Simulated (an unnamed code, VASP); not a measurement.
## Cross-check of Al between VASP and the unnamed code

One calculation is typed for both programs; each brings its own data sets. How far apart do they land? The cell is taken from a series of runs on this material, whose earlier steps may have relaxed, scaled, displaced or heated it; both programs get it as it stands.

Main program and level: unnamed code; plane waves, with VASP 6.6.1 beside it; PBEsol.

### Step 1. Set-up

The cell holds 6 atoms: 6 Al. Its edges and angles: a = 2.828 Å, b = 4.814 Å, c = 33.097 Å, α = 90.0°, β = 90.0°, γ = 90.0°. It derives from Al. Vacuum lies along c.

### Step 2. The unnamed code: zone-centre phonons, PBEsol, pair 1

The unnamed code runs on its PAW soft_1 files.

Second derivatives magnify differences that forces hide, and they need a tight electronic threshold.

The input, input.yaml:

```yaml
crystal:
  lattice:
    - [1.9998446809, 1.9998446809, 0.0]
    - [-3.4041548846, 3.4041548846, 0.0]
    - [0.0, 0.0, 33.0973881346]
  atoms:
    - { symbol: Al, position: [0.75, 0.415941041, 0.187707621] }
    - { symbol: Al, position: [0.25, -0.084058959, 0.187707621] }
    - { symbol: Al, position: [0.25, 0.25, 0.2574221254] }
    - { symbol: Al, position: [0.75, 0.75, 0.2574221254] }
    - { symbol: Al, position: [0.25, 0.584058959, 0.3271366299] }
    - { symbol: Al, position: [0.75, 0.084058959, 0.3271366299] }
  periodic: [true, true, false]
kpoints:
  mp_grid: { grid: [12, 8, 1] }
hamiltonian:
  xc: pbesol
  pseudopotentials: { kind: paw, paw: { folder: soft_1 }, xc_functional: pbe }
scf:
  occupations: { method: methfessel_paxton, width: 0.2 }
output:
  eigenvalues: true
phonons:
  method: dfpt
```

Run with:

```
dft run input.yaml --threads 4 --pin off --max-ram 16384MiB --backend cpu --events-out ev --progress --plain --runs-dir out
```

Numbers of over 12 decimals in the logs are rounded to 6 here.

The program printed:

```text
Warning: crystal.symmetry: narrowed to the stabiliser of the run's FFT grids — unitary ops 8 → 4. A phonons.method: dfpt run fills in the rows of the dynamical matrix that it does not solve by its symmetry operations, which is exact only for operations that map its FFT grids onto themselves: filled in by any other, the frequencies could depend on the order in which like atoms are typed, or, by more than the grids' own error, on where the crystal sits among the grids' points. Excluded: 4 operations. The run can therefore solve more perturbations, solve them on more k-points, or both, and cost more. [rest of the remark cut]
Engine: dft, aarch64-unknown-linux-gnu
Pseudopotentials: kind: paw
Pseudopotential: Al, paw, valence charge 3, recommended cutoff 420 eV (normal), soft_1/Al.paw
Functional definition: PBEsol
  exchange = pbesol_x
  correlation = pbesol_c
Crystal: 6 atoms, lattice volume = 450.640 Å³
Basis set: ecut = 420 eV, 8843 PW (Γ), exchange–correlation on 40×72×450 points (8 copies of the dense FFT grid, shifted against one another)
Bands: 15, of which v1, the nominal top of the filled ones, is band 9 counted from 1 (8 counted from 0)
Symmetry: 8 space group operations
k-points: 50 of 96 (irreducible under 1 space group operation, time reversal used)
Non-local potential: Al, projectors of the file, l = 0: 2, l = 1: 2, l = 2: 1
PAW form: soft (Blöchl's): semilocal exchange-correlation on the pseudo side does not see the compensation charge
PAW frozen core: Al, regenerated for the run's functional, and the local potential with it (the file was generated under x = pbe(κ = 0.804, μ = 0.219515), c = pbe(β = 0.066725))
PAW one-centre angular grid: Al, 110 points (default); XC on 64 Gauss nodes
Initial density: superposition of atomic densities (neutral atoms: chi_scale 0, normalization atom)
Initial wavefunctions: pseudopotential atomic-orbital guess
Functional: x = pbesol(κ = 0.804, μ = 0.123457), c = pbesol(β = 0.046)
SCF iter   1: F=—  HF=-3147.027378 eV  |F-HF|=—  |Δ(HF+E_count)|=         —  Δρ=1.48e-2  dr2=6.81e0  ethr=3.10e-3  ⟨swp⟩=11.7  Hψ=7724  notcnv=0
preconditioner: auto → LDOS  [metal: Δε(μ)=0.052 eV  Ē_g=6.667 eV  σ=0.200 eV  W_gap=0.21  n_scr=34 (ndim 8)  ℏωp=7.4 eV  f_vac=0.676  D(μ)=2.70/eV (n_scr^D=10)  β→1.0]
SCF iter   2: F=—  HF=-3145.985917 eV  |F-HF|=—  |Δ(HF+E_count)|=    1.04e0  S|Δr|=    0.00e0  Δρ=9.09e-3  dr2=2.25e0  ethr=3.10e-3  ⟨swp⟩=5.0  Hψ=2475  notcnv=0  defer=37
SCF iter   3: F=—  HF=-3145.699119 eV  |F-HF|=—  |Δ(HF+E_count)|=   2.87e-1  S|Δr|=    0.00e0  Δρ=1.47e-3  dr2=8.31e-2  ethr=3.10e-3  ⟨swp⟩=4.1  Hψ=2118  notcnv=0  defer=38
SCF iter   4: F=—  HF=-3145.684418 eV  |F-HF|=—  |Δ(HF+E_count)|=   1.47e-2  S|Δr|=    0.00e0  Δρ=2.46e-4  dr2=8.71e-4  ethr=4.62e-4  ⟨swp⟩=3.0  Hψ=1422  notcnv=0  defer=29
SCF iter   5: F=—  HF=-3145.684687 eV  |F-HF|=—  |Δ(HF+E_count)|=   2.69e-4  S|Δr|=    0.00e0  Δρ=5.67e-5  dr2=2.67e-5  ethr=4.84e-6  ⟨swp⟩=3.4  Hψ=1688  notcnv=0  defer=29
SCF iter   6: F=—  HF=-3145.684695 eV  |F-HF|=—  |Δ(HF+E_count)|=   8.47e-6  S|Δr|=    0.00e0  Δρ=8.92e-6  dr2=8.68e-7  ethr=1.49e-7  ⟨swp⟩=3.1  Hψ=1497  notcnv=0  defer=29
SCF iter   7: F=—  HF=-3145.684680 eV  |F-HF|=—  |Δ(HF+E_count)|=   1.59e-5  S|Δr|=    0.00e0  Δρ=1.52e-6  dr2=4.49e-8  ethr=4.82e-9  ⟨swp⟩=3.0  Hψ=1478  notcnv=0  defer=32
SCF iter   8: F=—  HF=-3145.684680 eV  |F-HF|=—  |Δ(HF+E_count)|=   3.49e-8  S|Δr|=    0.00e0  Δρ=2.02e-7  dr2=6.48e-10  ethr=2.49e-10  ⟨swp⟩=3.0  Hψ=1468  notcnv=0  defer=32
SCF iter   9: F=—  HF=-3145.684680 eV  |F-HF|=—  |Δ(HF+E_count)|=   4.53e-9  S|Δr|=    0.00e0  Δρ=4.65e-8  dr2=4.24e-11  ethr=3.60e-12  ⟨swp⟩=3.4  Hψ=1624  notcnv=0  defer=32
SCF iter  10: F=-3145.684680 eV  HF=-3145.684680 eV  |F-HF|=1.05e-11  |Δ(HF+E_count)|=  4.68e-10  S|Δr|=    0.00e0  Δρ=4.63e-9  dr2=2.83e-13  ethr=1.00e-12  ⟨swp⟩=18.9  Hψ=7479  notcnv=0
SCF 1 converged in 10 iterations: F = -3145.684680 eV  dr2 = 2.83e-13
  greatest PAW one-centre occupation: 0.466 electrons in one spin orbital (limit 2), on the Al atom at site 5 (counted from 0), in its partial waves of l = 0
DFPT response loops at Γ: preconditioner auto → none (partly filled bands, converged f_vac=0.700); β = 0.50; Broyden in place of MSR1
SCF converged after 10 iterations
Stability not checked: this state was not tested for a lower state beside it, because cold or Methfessel-Paxton smearing, or corrected tetrahedra, fill the levels in a way that the test cannot read (fill_not_monotonic; see scf.lower_state_search)
Free energy (F): -3145.684680 eV
Harris-Foulkes:  -3145.684680 eV  (|F-HF|=1.05e-11)
Internal energy: -3145.675488 eV  (E = F + TS)
E sigma→0 (E₀):  -3145.682382 eV
Entropy (-TS):   -0.009192 eV (-1.532 meV/atom)
Fermi energy:    -3.807833 eV
Step filling:    the computed levels leave a gap of 0.0414 eV = 0.2 smearing widths at the electron count; against every level under it full and every level over it empty, smearing changes F+E_penalty+E_count by -3.573 meV and its σ→0 estimate by -1.275 meV
--- Per-component energies (eV) ---
  E_band       = -145.237863
  E_kinetic    = 132.343031
  E_local      = -12836.643755  (includes V_loc(G=0)·N_el)
  E_nonlocal   = 61.708537
  E_hartree    = 6345.487142
  E_xc         = -221.905038
  E_vxc        = -172.676306  (∫ρ·V_xc dr)
  E_paw        = -2740.516180  (= ΣΔE_a)
  E_vpaw       = -20.943683  (= ΣTr[D̂ρ^β])
  E_aug_tail   = -0.000018  (compensation charges beyond the density's cutoff)
  E_ewald      = 6113.735958
  E_core_change = 0.114834  (= ΣΔE_core)
  E_smearing   = -0.009192  (= −TS)
  E_closure    = 0.000000  (closes the sum)
  Σ components = -3145.684680   (vs F -3145.684680, Δ=0.00e0)
--- Band table (eV; the first three rows and the last of 50) ---
  k-point 0: bands = [... 5 lower, -7.1607, -7.1377, -6.5175, -4.1631, -3.9371, -3.6071, -1.1910 (-1.1910°), -1.1631 (-1.1631°), ... 2 higher]
  k-point 1: bands = [... 5 lower, -7.0671, -6.9617, -5.6618, -4.9228, -3.5138, -2.6332, -2.4377, -0.9188 (-0.9192°), ... 2 higher]
  k-point 2: bands = [... 5 lower, -6.8917, -6.7867, -5.0342, -3.7574, -3.3589, -3.2362, -0.8088 (-0.8088°), -0.6344 (-0.6348°), ... 2 higher]
  k-point 49: bands = [... 5 lower, -7.2729, -6.6847, -6.6847, -4.3354, -4.3354, -4.1156, -4.1156, -1.3406, ... 2 higher]
  ° read free of the cell's end (the report's vacuum.weakly_bound_levels)
--- Phonons (Γ-DFPT): 6 representative perturbations + reference, on 50 of 96 k-points (Σ response iterations 22) ---
  ASR residual: 4.474e-5 → 0.000e0 eV/Å²; symmetrization residual: 5.695e-7 eV/Å²
  The last average, over the group as it would stand without the narrowing to the FFT grids, took up to 8.178e-7 eV/Å² of the zone centre's force constants
  ASR residual per site (eV/Å²): 9.18e-6 9.18e-6 4.47e-5 4.47e-5 6.50e-6 6.50e-6
  Γ frequencies (cm⁻¹): 0.00 0.00 0.00 79.92 81.80 126.98 128.87 155.88 156.12 177.46 179.20 185.83 204.66 220.82 305.87 316.33 325.63 343.83
  non-analytic LO–TO correction: not included (Born effective charges unavailable; polar crystals: no LO–TO splitting at Γ)
```

Run time: 49 s. Hardware: 4 threads of Arm Neoverse V2, shared host; peak memory 1.6 GiB.

The column dr2 measures how far the density is from self-consistency, as an energy; F and HF (Harris–Foulkes) agree once it is small.

### Step 3. VASP: zone-centre phonons, PBEsol, pair 1

The same cell, functional, mesh and smearing now go to VASP, with its own data sets.

Lines of VASP's logs that name or quote its potential files are left out.

The input, INCAR:

```
SYSTEM = Al
PREC = Accurate
ENCUT = 500
EDIFF = 1E-08
NELM = 120
ISMEAR = 1
SIGMA = 0.2
LREAL = .FALSE.
ALGO = Normal
GGA = PS
NBANDS = 15
LORBIT = 11
LWAVE = .FALSE.
LCHARG = .FALSE.
ISIF = 2
LDIPOL = .TRUE.
IDIPOL = 3
DIPOL = 0.5 0.5 0.257
LVHAR = .TRUE.
IBRION = 8
LASPH = .TRUE.
GGA_COMPAT = .FALSE.
NELMDL = -8
KPAR = 2
```

The input, POSCAR:

```
Al
1.0
    1.9998446809      1.9998446809      0.0000000000
   -3.4041548846      3.4041548846      0.0000000000
    0.0000000000      0.0000000000     33.0973881346
Al
6
Direct
    0.7500000000      0.4159410410      0.1877076210
    0.2500000000      0.9159410410      0.1877076210
    0.2500000000      0.2500000000      0.2574221254
    0.7500000000      0.7500000000      0.2574221254
    0.2500000000      0.5840589590      0.3271366299
    0.7500000000      0.0840589590      0.3271366299
```

The input, KPOINTS:

```
Automatic mesh
0
Gamma
12 8 1
0 0 0
```

The projector-augmented-wave data sets are Al (PBE family, release 64).

Run with:

```
mpirun -np 2 vasp_std
```

The program printed:

```text
[banner, memory and clock lines left out]
running    2 mpi-ranks, on    1 nodes
 distrk:  each k-point on    1 cores,    2 groups
 distr:  one band on    1 cores,    1 groups

 POSCAR found type information on POSCAR Al
 POSCAR found :  1 types and       6 ions
|                                                                             |
|               ----> ADVICE to this user running VASP <----                  |
|                                                                             |
|     You enforced a specific xc type in the INCAR file but a different       |
|     [... a line on the potential file left out ...]
|     I HOPE YOU KNOW WHAT YOU ARE DOING!                                     |
|                                                                             |

 LDA part: xc-table for (Slater+PW92), standard interpolation
 POSCAR, INCAR and KPOINTS ok, starting setup
 FFT: planning ... GRIDC
 FFT: planning ... GRID_SOFT
 FFT: planning ... GRID
 WAVECAR not read
 entering main loop
       N       E                     dE             d eps       ncg     rms          rms(c)
DAV:   1     0.756348654880E+02    0.75635E+02   -0.50711E+03  1050   0.769E+02
DAV:   2    -0.204964642522E+02   -0.96131E+02   -0.89450E+02  1556   0.136E+02
DAV:   3    -0.241072278660E+02   -0.36108E+01   -0.35595E+01  1401   0.304E+01
DAV:   4    -0.242406276582E+02   -0.13340E+00   -0.13333E+00  1750   0.737E+00
DAV:   5    -0.242442310000E+02   -0.36033E-02   -0.36033E-02  1838   0.111E+00
DAV:   6    -0.242443827007E+02   -0.15170E-03   -0.15170E-03  1832   0.177E-01
DAV:   7    -0.242443949777E+02   -0.12277E-04   -0.12277E-04  1857   0.371E-02
DAV:   8    -0.242443957516E+02   -0.77392E-06   -0.77390E-06  1850   0.765E-03    0.401E+00
DAV:   9    -0.231673463565E+02    0.10770E+01   -0.23838E+00  1169   0.630E+00    0.220E+00
DAV:  10    -0.229867983513E+02    0.18055E+00   -0.29772E-01  1421   0.240E+00    0.799E-01
DAV:  11    -0.229480169830E+02    0.38781E-01   -0.46993E-02  1424   0.100E+00    0.337E-01
DAV:  12    -0.229377778912E+02    0.10239E-01   -0.99800E-03  1407   0.486E-01    0.137E-01
DAV:  13    -0.229383186411E+02   -0.54075E-03   -0.11603E-03  1374   0.180E-01    0.815E-02
DAV:  14    -0.229391206973E+02   -0.80206E-03   -0.39002E-03  1267   0.225E-01    0.474E-02
[...]
DAV:  22    -0.229435981928E+02   -0.17098E-04   -0.99694E-07  1148   0.252E-03    0.206E-04
DAV:  23    -0.229436037315E+02   -0.55388E-05   -0.97400E-08  1275   0.106E-03    0.231E-04
DAV:  24    -0.229436050507E+02   -0.13191E-05   -0.12667E-08  1220   0.507E-04    0.797E-05
DAV:  25    -0.229436060223E+02   -0.97159E-06   -0.72622E-09  1171   0.320E-04    0.111E-04
DAV:  26    -0.229436063337E+02   -0.31143E-06   -0.20237E-09   910   0.196E-04    0.210E-05
DAV:  27    -0.229436063722E+02   -0.38526E-07   -0.25429E-10   987   0.114E-04    0.125E-05
DAV:  28    -0.229436063885E+02   -0.16302E-07   -0.67337E-11   833   0.876E-05    0.151E-05
DAV:  29    -0.229436063895E+02   -0.96543E-09    0.35935E-11   889   0.632E-05
   1 F= -.22943606E+02 E0= -.22940475E+02  d E =-.939379E-02
 Linear response reoptimize wavefunctions to high precision
DAV:   1    -0.229436063897E+02   -0.20157E-09    0.56593E-11   812   0.509E-05
DAV:   2    -0.229436063897E+02   -0.90949E-11    0.75356E-11   840   0.430E-05
 Linear response DOF=           4
 Linear response progress:
  Degree of freedom:   1/  4
       N       E                     dE             d eps       ncg     rms          rms(c)
RMM:   1    -0.845756372401E-02   -0.84576E-02    0.63696E-03  3738   0.504E-01
RMM:   2    -0.653429064080E-02    0.19233E-02   -0.64718E-04  2426   0.158E-01    0.464E-02
RMM:   3    -0.647058139994E-02    0.63709E-04   -0.21396E-04  2453   0.647E-02    0.228E-02
RMM:   4    -0.649765743550E-02   -0.27076E-04   -0.63527E-05  2587   0.299E-02    0.827E-03
RMM:   5    -0.649979850343E-02   -0.21411E-05   -0.82600E-06  2699   0.115E-02    0.440E-03
RMM:   6    -0.649816147626E-02    0.16370E-05   -0.42640E-06  2756   0.398E-03    0.168E-03
RMM:   7    -0.649846594038E-02   -0.30446E-06    0.63764E-07  2667   0.144E-03    0.788E-04
RMM:   8    -0.649792744227E-02    0.53850E-06    0.21813E-07  2716   0.688E-04    0.196E-04
RMM:   9    -0.649809817833E-02   -0.17074E-06   -0.10931E-09  2794   0.255E-04    0.533E-05
RMM:  10    -0.649818661881E-02   -0.88440E-07   -0.33342E-08  2814   0.950E-05    0.184E-05
RMM:  11    -0.649818101580E-02    0.56030E-08   -0.79468E-09  2727   0.420E-05    0.667E-06
 first order change of Fermi-energy   0.30642E-02
 force on displaced ion       1 direction 1 :  -3.600   1.707   0.037
 Linear response progress:
  Degree of freedom:   2/  4
       N       E                     dE             d eps       ncg     rms          rms(c)
RMM:   1    -0.189205609057E-01   -0.18921E-01    0.11414E-01  2934   0.902E-01
RMM:   2    -0.162260159937E-01    0.26945E-02   -0.25819E-03  1753   0.301E-01    0.152E-01
RMM:   3    -0.300014081296E-01   -0.13775E-01   -0.23940E-02  2243   0.242E-01    0.309E-01
[... 3 lines left out ...]
RMM:   7    -0.123457678960E-01   -0.87626E-05   -0.27565E-06  1974   0.592E-03    0.228E-03
RMM:   8    -0.123552169745E-01   -0.94491E-05   -0.54718E-07  1904   0.308E-03    0.100E-03
RMM:   9    -0.123651898289E-01   -0.99729E-05   -0.19078E-07  1909   0.171E-03    0.599E-04
RMM:  10    -0.123715742962E-01   -0.63845E-05   -0.89127E-08  1877   0.114E-03    0.330E-04
RMM:  11    -0.123764747404E-01   -0.49004E-05   -0.23955E-07  1836   0.118E-03    0.133E-04
RMM:  12    -0.123777344113E-01   -0.12597E-05   -0.70532E-08  1944   0.729E-04    0.788E-05
RMM:  13    -0.123780034016E-01   -0.26899E-06    0.15456E-08  1965   0.366E-04    0.494E-05
RMM:  14    -0.123780262908E-01   -0.22889E-07    0.24017E-08  1923   0.263E-04    0.261E-05
RMM:  15    -0.123778622587E-01    0.16403E-06    0.29564E-08  1921   0.156E-04    0.191E-05
RMM:  16    -0.123777124457E-01    0.14981E-06    0.71927E-09  1963   0.669E-05    0.115E-05
RMM:  17    -0.123775770901E-01    0.13536E-06   -0.97787E-09  1881   0.493E-05    0.616E-06
RMM:  18    -0.123775018072E-01    0.75283E-07   -0.14394E-08  1931   0.220E-05    0.384E-06
RMM:  19    -0.123774585462E-01    0.43261E-07   -0.73483E-09  1894   0.155E-05    0.170E-06
RMM:  20    -0.123774421542E-01    0.16392E-07   -0.73979E-09  1833   0.116E-05    0.794E-07
RMM:  21    -0.123774402811E-01    0.18731E-08   -0.81712E-09  1722   0.808E-06    0.605E-07
 first order change of Fermi-energy  -0.11879E+00
 force on displaced ion       1 direction 3 :   0.027  -0.027  -3.263
 Linear response progress:
  Degree of freedom:   3/  4
       N       E                     dE             d eps       ncg     rms          rms(c)
RMM:   1    -0.865791744382E-02   -0.86579E-02    0.11788E-02  3560   0.501E-01
RMM:   2    -0.670159864420E-02    0.19563E-02   -0.40439E-04  2438   0.132E-01    0.435E-02
RMM:   3    -0.665444620972E-02    0.47152E-04   -0.24425E-04  2421   0.598E-02    0.206E-02
RMM:   4    -0.668630701667E-02   -0.31861E-04   -0.70089E-05  2557   0.283E-02    0.811E-03
RMM:   5    -0.669230089774E-02   -0.59939E-05   -0.79776E-06  2729   0.108E-02    0.637E-03
RMM:   6    -0.668910613675E-02    0.31948E-05   -0.22600E-06  2721   0.442E-03    0.136E-03
RMM:   7    -0.669069051753E-02   -0.15844E-05   -0.45530E-07  2696   0.161E-03    0.573E-04
RMM:   8    -0.668998492204E-02    0.70560E-06    0.31855E-07  2698   0.650E-04    0.186E-04
RMM:   9    -0.669019691265E-02   -0.21199E-06   -0.27659E-08  2807   0.236E-04    0.416E-05
RMM:  10    -0.669026757218E-02   -0.70660E-07   -0.22436E-08  2814   0.826E-05    0.184E-05
RMM:  11    -0.669029806759E-02   -0.30495E-07    0.30392E-09  2769   0.316E-05    0.815E-06
RMM:  12    -0.669028014704E-02    0.17921E-07    0.96426E-09  2787   0.151E-05    0.408E-06
RMM:  13    -0.669028351537E-02   -0.33683E-08    0.49693E-09  2677   0.857E-06    0.135E-06
 first order change of Fermi-energy  -0.44286E-03
 force on displaced ion       3 direction 1 :  -4.219   1.916  -0.026
 Linear response progress:
  Degree of freedom:   4/  4
       N       E                     dE             d eps       ncg     rms          rms(c)
RMM:   1    -0.170812523123E-01   -0.17081E-01    0.55514E-02  2579   0.764E-01
RMM:   2    -0.160847373142E-01    0.99651E-03   -0.15625E-03  1778   0.223E-01    0.132E-01
RMM:   3    -0.254532018799E-01   -0.93685E-02   -0.16584E-02  2201   0.188E-01    0.258E-01
RMM:   4    -0.131804069194E-01    0.12273E-01   -0.64579E-03  2211   0.130E-01    0.202E-02
RMM:   5    -0.132191050732E-01   -0.38698E-04   -0.13582E-04  1796   0.389E-02    0.976E-03
RMM:   6    -0.132369135068E-01   -0.17808E-04   -0.84867E-06  1808   0.141E-02    0.461E-03
RMM:   7    -0.132486767254E-01   -0.11763E-04   -0.28343E-06  1927   0.594E-03    0.191E-03
RMM:   8    -0.132539595519E-01   -0.52828E-05   -0.46963E-07  1871   0.282E-03    0.862E-04
RMM:   9    -0.132611563428E-01   -0.71968E-05   -0.26010E-07  1856   0.180E-03    0.526E-04
RMM:  10    -0.132628011691E-01   -0.16448E-05   -0.83641E-08  1957   0.830E-04    0.294E-04
RMM:  11    -0.132649701025E-01   -0.21689E-05   -0.11191E-07  1803   0.824E-04    0.153E-04
RMM:  12    -0.132656256265E-01   -0.65552E-06   -0.10668E-07  1857   0.726E-04    0.811E-05
RMM:  13    -0.132658159822E-01   -0.19036E-06   -0.58869E-08  1858   0.490E-04    0.546E-05
RMM:  14    -0.132654856342E-01    0.33035E-06   -0.13354E-08  1939   0.216E-04    0.282E-05
RMM:  15    -0.132652636289E-01    0.22201E-06   -0.11126E-08  1883   0.168E-04    0.191E-05
RMM:  16    -0.132650654329E-01    0.19820E-06   -0.90429E-09  1942   0.647E-05    0.129E-05
RMM:  17    -0.132648716085E-01    0.19382E-06   -0.60904E-09  1899   0.427E-05    0.558E-06
RMM:  18    -0.132647919420E-01    0.79666E-07   -0.84224E-09  1914   0.176E-05    0.252E-06
RMM:  19    -0.132647661036E-01    0.25838E-07   -0.21590E-09  1865   0.107E-05    0.121E-06
RMM:  20    -0.132647526979E-01    0.13406E-07   -0.24794E-09  1735   0.558E-06    0.812E-07
RMM:  21    -0.132647487726E-01    0.39253E-08   -0.77019E-10  1499   0.370E-06    0.441E-07
 first order change of Fermi-energy   0.43748E-01
 force on displaced ion       3 direction 3 :  -0.028   0.028  -6.010
 Linear response finished
```

### Rerun: the dipole correction in a response run

The input of VASP's phonon run in step 3 combines linear response (IBRION = 8) with the dipole correction (LDIPOL). VASP doesn't warn of that, but in this version the combination can spoil the modes that move atoms along the normal.

The rerun leaves the dipole correction out. Changes to INCAR:

```diff
-LDIPOL = .TRUE.
-IDIPOL = 3
-DIPOL = 0.5 0.5 0.257
-LVHAR = .TRUE.
-KPAR = 2
+KPAR = 4
```

KPAR shares the k points among the ranks. The runs side by side:

| run | LDIPOL |
| --- | --- |
| first run | on |
| rerun | off |
| finite displacements | on |

The modes in cm⁻¹, with imaginary ones negative and each column sorted, so that a row need not be the same vibration throughout:

| no. | first run | rerun | finite displacements | unnamed code, unchanged |
| --- | --- | --- | --- | --- |
| 1 | -2.4 | -0.1 | 0.0 | 0.0 |
| 2 | -0.1 | 0.0 | 0.0 | 0.0 |
| 3 | 0.0 | 0.0 | 0.0 | 0.0 |
| 4 | 80.1 | 80.1 | 80.2 | 79.9 |
| 5 | 81.9 | 81.8 | 82.1 | 81.8 |
| 6 | 127.4 | 127.4 | 127.3 | 127.0 |
| 7 | 129.2 | 129.2 | 129.2 | 128.9 |
| 8 | 156.7 | 156.7 | 156.3 | 155.9 |
| 9 | 157.9 | 157.9 | 156.4 | 156.1 |
| 10 | 179.4 | 179.4 | 178.3 | 177.5 |
| 11 | 180.5 | 180.5 | 179.5 | 179.2 |
| 12 | 186.6 | 186.6 | 186.1 | 185.8 |
| 13 | 205.6 | 205.7 | 205.5 | 204.7 |
| 14 | 228.8 | 228.8 | 221.6 | 220.8 |
| 15 | 306.8 | 306.8 | 306.8 | 305.9 |
| 16 | 320.5 | 320.5 | 317.7 | 316.3 |
| 17 | 327.5 | 327.5 | 327.1 | 325.6 |
| 18 | 345.1 | 345.0 | 344.8 | 343.8 |

Finite displacements (IBRION = 6) are an independent check, and do work with the dipole correction. Row by row, the rerun and that check differ most at no. 14 (228.8 against 221.6 cm⁻¹). Where the two methods differ, the frequency stays in doubt. The first run was on 2 MPI ranks of Intel Xeon Platinum 8559C (Emerald Rapids), shared host. The new runs used another build of VASP 6.6.1, on 4 MPI ranks of AMD EPYC (Zen 3) in a virtual machine, shared host.

Row by row, the first run and the rerun differ by at most 2.4 cm⁻¹. Row by row, the rerun and the unnamed code differ most at no. 14 (228.8 against 220.8 cm⁻¹). The other numbers above are still those of the first settings.

(Continued in part 2 of 2.)

[Lines on the potential files, build, host, timing and source positions are cut from VASP's logs without a mark.]

[Logs are printed without paths, hosts, clocks, repeated set-up lines and the standing remarks that a program may print on its own settings, such as how far it seeks lower states.]

[Hosts, paths, dates, database ids (printed as entryN), source tags and the programs' standing remarks are cut or masked in the printed files.]

[VASP runs that did not converge can be left out without a line of their own.]
